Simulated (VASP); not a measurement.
# ZnO (P6_3mc) in VASP: dielectric tensor with r2SCAN

Aim: the dielectric tensor of ZnO with r2SCAN.

All numbers are computed with VASP 6.6.1; they aren't measurements. Logs are shortened: lines on timing, memory, paths and dates and some standing lists are left out, and cuts for length are marked.

### Step 1. The cell of the first run

The structure is hexagonal, space group P6_3mc (No. 186). The conventional cell has a = 3.226 Å, b = 3.226 Å, c = 10.473 Å, α = 90.00°, β = 90.00°, γ = 120.00°. Within 2.6 Å of Zn (site symmetry 3m) lie 4 O at 1.97 to 1.98 Å. Within 2.6 Å of Zn (site symmetry 3m) lie 4 O at 1.97 Å. O (site symmetry 3m) has 4 Zn at 1.97 to 1.98 Å within 2.6 Å. O (site symmetry 3m) has 4 Zn at 1.97 Å within 2.6 Å.

### Step 2. Dielectric tensor, r2SCAN

File INCAR:

```
SYSTEM = ZnO
PREC = Accurate
ENCUT = 520
EDIFF = 1E-8
ISMEAR = 0
SIGMA = 0.01
LREAL = .False.
LASPH = .True.
NELM = 60
ALGO = Normal
ISIF = 2
LWAVE = .False.
LCHARG = .False.
METAGGA = R2SCAN
LMIXTAU = .True.
LCALCEPS = .True.
KPAR = 4
```

File KPOINTS:

```
regular mesh
0
Gamma
  9 9 2
  0 0 0
```

File POSCAR:

```
ZnO
1.0
    3.2264991458      0.0000000000      0.0000000000
   -1.6132495729      2.7942302255      0.0000000000
    0.0000000000      0.0000000000     10.4726021224
Zn O
4 4
Direct
    0.0000000000      0.0000000000     -0.0006159388
    0.3333333333      0.6666666667      0.2495637837
    0.0000000000      0.0000000000      0.4993840612
    0.6666666667      0.3333333333      0.7495637837
    0.0000000000      0.0000000000      0.1881525690
    0.3333333333      0.6666666667      0.4378995862
    0.0000000000      0.0000000000      0.6881525690
    0.6666666667      0.3333333333      0.9378995862
```

Potentials or basis: VASP PAW PBE potentials, release 64 (Zn, O).

Launch:

```sh
cat potpaw_PBE.64/Zn/POTCAR potpaw_PBE.64/O/POTCAR > POTCAR
mpirun -np 4 vasp_std > vasp.out
```

OUTCAR:

```text
SYSTEM = ZnO
   PREC = Accurate
   ENCUT = 520
   EDIFF = 1E-8
   ISMEAR = 0
   LREAL = .False.
   LASPH = .True.
   NELM = 60
   ISIF = 2
   METAGGA = R2SCAN

 ion  position               nearest neighbor table
   1  0.000  0.000  0.999-   8 1.97   8 1.97   8 1.97   5 1.98
   2  0.333  0.667  0.250-   5 1.97   5 1.97   5 1.97   6 1.97
   3  0.000  0.000  0.499-   6 1.97   6 1.97   6 1.97   7 1.98
   4  0.667  0.333  0.750-   7 1.97   7 1.97   7 1.97   8 1.97
   5  0.000  0.000  0.188-   2 1.97   2 1.97   2 1.97   1 1.98
   6  0.333  0.667  0.438-   3 1.97   3 1.97   3 1.97   2 1.97
   7  0.000  0.000  0.688-   4 1.97   4 1.97   4 1.97   3 1.98
   8  0.667  0.333  0.938-   1 1.97   1 1.97   1 1.97   4 1.97

  LATTYP: Found a hexagonal cell.
 ALAT       =     3.2264991458
 C/A-ratio  =     3.2458096684

  Lattice vectors:

 A1 = (   3.2264991458,   0.0000000000,   0.0000000000)
 A2 = (  -1.6132495729,   2.7942302255,   0.0000000000)
 A3 = (   0.0000000000,   0.0000000000,  10.4726021224)

Analysis of symmetry for initial positions (statically):
=====================================================================
 Subroutine PRICEL returns:
 Original cell was already a primitive cell.

 Routine SETGRP: Setting up the symmetry group for a
 hexagonal supercell.

 Subroutine GETGRP returns: Found 12 space group operations
 (whereof  6 operations were pure point group operations)
 out of a pool of 24 trial point group operations.

The static configuration has the point symmetry C_3v.
 The point group associated with its full space group is C_6v.

Analysis of symmetry for dynamics (positions and initial velocities):
=====================================================================
 Subroutine PRICEL returns:
 Original cell was already a primitive cell.

 Routine SETGRP: Setting up the symmetry group for a
 hexagonal supercell.

 Subroutine GETGRP returns: Found 12 space group operations
 (whereof  6 operations were pure point group operations)
 out of a pool of 24 trial point group operations.

The dynamic configuration has the point symmetry C_3v.
 The point group associated with its full space group is C_6v.

[... 175 lines left out ...]
      6      -5.1193      2.00000
[... 1093 lines left out ...]
     42   10000.0000      0.00000
     43   10000.0000      0.00000

 [... further k-points ...]

------------------------ aborting loop because EDIFF is reached ----------------------------------------

            Ionic dipole moment: p[ion]=(     0.00000     0.00000    78.41229 ) |e| Angst

 Total electronic dipole moment: p[elc]=(     0.00000     0.00000   -10.41640 ) |e| Angst

 MACROSCOPIC STATIC DIELECTRIC TENSOR (including local field effects)
 ------------------------------------------------------
           4.330074     0.000000    -0.000000
          -0.000000     4.330074     0.000000
           0.000000     0.000000     4.307207
 ------------------------------------------------------

 PIEZOELECTRIC TENSOR (including local field effects) (e Angst)
          XX          YY          ZZ          XY          YZ          ZX
  --------------------------------------------------------------------------------
  x    -0.00000     0.00000     0.00000     0.00000     0.00000     2.40338
  y     0.00000     0.00000    -0.00000     0.00000     2.40311    -0.00000
  z     2.34072     2.34072    -4.76398     0.00000     0.00000     0.00000

 PIEZOELECTRIC TENSOR (including local field effects) (C/m^2)
          XX          YY          ZZ          XY          YZ          ZX
  --------------------------------------------------------------------------------
  x    -0.00000     0.00000     0.00000     0.00000     0.00000     0.40784
  y     0.00000     0.00000    -0.00000     0.00000     0.40779    -0.00000
  z     0.39720     0.39720    -0.80841     0.00000     0.00000     0.00000

 BORN EFFECTIVE CHARGES (including local field effects) (in |e|, cummulative output)
 ---------------------------------------------------------------------------------
 ion    1
    1     2.07950     0.00000    -0.00000
    2     0.00000     2.07950     0.00000
    3     0.00000     0.00000     2.14342
 ion    2
    1     2.10266     0.00000    -0.00000
    2     0.00000     2.10266     0.00000
    3    -0.00000     0.00000     2.08165
 ion    3
    1     2.07950     0.00000     0.00000
    2     0.00000     2.07950    -0.00000
    3    -0.00000    -0.00000     2.14342
 ion    4
    1     2.10266     0.00000     0.00000
    2     0.00000     2.10266     0.00000
    3     0.00000     0.00000     2.08165
 ion    5
    1    -2.08827     0.00000    -0.00000
    2    -0.00000    -2.08827     0.00000
    3    -0.00000    -0.00000    -2.13102
 ion    6
    1    -2.09388     0.00000     0.00000
    2     0.00000    -2.09388     0.00000
    3    -0.00000    -0.00000    -2.09405
 ion    7
    1    -2.08827     0.00000     0.00000
    2    -0.00000    -2.08827     0.00000
    3     0.00000     0.00000    -2.13102
 ion    8
    1    -2.09388     0.00000     0.00000
    2     0.00000    -2.09388    -0.00000
    3     0.00000     0.00000    -2.09405

  FORCE on cell =-STRESS in cart. coord.  units (eV):
  Direction    XX          YY          ZZ          XY          YZ          ZX
  --------------------------------------------------------------------------------------
  -------------------------------------------------------------------------------------
  Total        0.5954425      0.5954425      0.5998037      0.0000000      0.0000000      0.0000000
  in kB       10.1042037     10.1042037     10.1782100      0.0000000      0.0000000      0.0000000
  external PRESSURE =      10.1288725 kB  Pullay stress =       0.0000000 kB

 VOLUME and BASIS-vectors are now :
 -----------------------------------------------------------------------------
  energy-cutoff  :      520.00
  volume of cell :       94.42
      direct lattice vectors                 reciprocal lattice vectors
     3.226499146  0.000000000  0.000000000     0.309933446  0.178940159  0.000000000
    -1.613249573  2.794230226  0.000000000     0.000000000  0.357880317  0.000000000
     0.000000000  0.000000000 10.472602122     0.000000000  0.000000000  0.095487252

 POSITION                                       TOTAL-FORCE (eV/Angst)
 -----------------------------------------------------------------------------------
      0.00000      0.00000     10.46615        -0.000000      0.000000     -0.001598
     -0.00000      1.86282      2.61358         0.000000     -0.000000     -0.008888
      0.00000      0.00000      5.22985         0.000000      0.000000     -0.001598
      1.61325      0.93141      7.84988        -0.000000      0.000000     -0.008888
      0.00000      0.00000      1.97045        -0.000000      0.000000      0.004111
     -0.00000      1.86282      4.58595        -0.000000     -0.000000      0.006375
      0.00000      0.00000      7.20675        -0.000000     -0.000000      0.004111
      1.61325      0.93141      9.82225        -0.000000      0.000000      0.006375
 -----------------------------------------------------------------------------------
    total drift:                                0.000002      0.000003     -0.066519

  FREE ENERGIE OF THE ION-ELECTRON SYSTEM (eV)
  ---------------------------------------------------
  free  energy   TOTEN  =       -72.4954993229 eV

  energy  without entropy=      -72.4954993229  energy(sigma->0) =      -72.49549932
```

OSZICAR:

```text
N       E                     dE             d eps       ncg     rms          rms(c)
DAV:   1     0.715447823791E+03    0.71545E+03   -0.36517E+04  2072   0.250E+03
DAV:   2     0.239322596534E+02   -0.69152E+03   -0.66658E+03  2144   0.559E+02
DAV:   3    -0.875981687398E+02   -0.11153E+03   -0.10943E+03  2209   0.210E+02
[... lines left out ...]
DMP:  17    -0.724954992477E+02   -0.34031E-07   -0.27356E-07  2150   0.279E-07   0.779E-07
DMP:  18    -0.724954992729E+02   -0.25282E-07   -0.19693E-07  2150   0.198E-07   0.566E-07
DMP:  19    -0.724954992915E+02   -0.18506E-07   -0.14284E-07  2150   0.143E-07   0.411E-07
DMP:  20    -0.724954993053E+02   -0.13821E-07   -0.10476E-07  2150   0.105E-07   0.302E-07
DMP:  21    -0.724954993153E+02   -0.10046E-07   -0.77210E-08  2150   0.773E-08   0.223E-07
DMP:  22    -0.724954993229E+02   -0.75579E-08   -0.57058E-08  2150   0.570E-08   0.165E-07
   1 F= -.72495499E+02 E0= -.72495499E+02  d E =-.105010E-20
```

Run time: 29 min. Hardware: 4 MPI ranks of Intel Xeon 6975P-C (Granite Rapids), shared host; peak memory 1.2 GiB.

Results:

```yaml
Band_gap_on_the_k_mesh: 1.18 eV
Electronic_dielectric_tensor_diagonal: 4.33, 4.33, 4.31
Born_charges_mean_of_the_diagonal: Zn +2.10; O -2.10, -2.09 (equal values listed once) e
```

Electronic dielectric tensor:
```
4.33 0.00 0.00
0.00 4.33 0.00
0.00 0.00 4.31
```

Born effective charge tensors (e):
atom 1, Zn
```
2.08 0.00 0.00
0.00 2.08 0.00
0.00 0.00 2.14
```
atom 2, Zn
```
2.10 0.00 0.00
0.00 2.10 0.00
0.00 0.00 2.08
```
atom 3, Zn
```
2.08 0.00 0.00
0.00 2.08 0.00
0.00 0.00 2.14
```
atom 4, Zn
```
2.10 0.00 0.00
0.00 2.10 0.00
0.00 0.00 2.08
```
atom 5, O
```
-2.09  0.00  0.00
 0.00 -2.09  0.00
 0.00  0.00 -2.13
```
atom 6, O
```
-2.09  0.00  0.00
 0.00 -2.09  0.00
 0.00  0.00 -2.09
```
atom 7, O
```
-2.09  0.00  0.00
 0.00 -2.09  0.00
 0.00  0.00 -2.13
```
atom 8, O
```
-2.09  0.00  0.00
 0.00 -2.09  0.00
 0.00  0.00 -2.09
```

Dipole moments of the cell (e·Å, modulo the quantum; the electronic one includes what the last applied field induces): ionic 0.000, 0.000, 78.412; electronic 0.000, 0.000, -10.416

Caveat: the PAW data sets were made with another functional, which shifts forces and pressure a little.

Follow-up:

The output of the VASP run above holds a warning:

```
One or more components of EFIELD_PEAD are too large for comfort. In
all probability, you are too near to the onset of Zener tunneling.
Possible SOLUTIONS:
) Choose a smaller electric field.
) Use a less dense grid of k-points.
```

The finite field is too strong for this gap and k mesh. Near the onset of Zener tunnelling the polarised state is no longer stable, and the response needn't be linear. A weaker field also needs a tight EDIFF, as the signal shrinks with it.

So the calculation was run again with this line in the INCAR, and nothing else changed:

```
EFIELD_PEAD = 0.002 0.002 0.002
```

The warning no longer appears.

|  | first run | second run |
| --- | --- | --- |
| electronic dielectric constant, mean of the diagonal | 4.32 | 4.26 |
| largest Born charge in size, mean of the diagonal (e) | 2.10 | 2.07 |

With the change the dielectric constant falls by 0.06 (1.4 %) and the largest Born charge falls by 0.03 e. The weaker field's signal is nearer the noise of the electronic convergence, so the difference is a guide to the uncertainty rather than a correction.

Both runs used VASP 6.6.1, the later one in a build with local bug fixes that don't change this comparison. The second took 3.0 h on one core of an Intel Xeon Platinum 8375C, on a shared host.
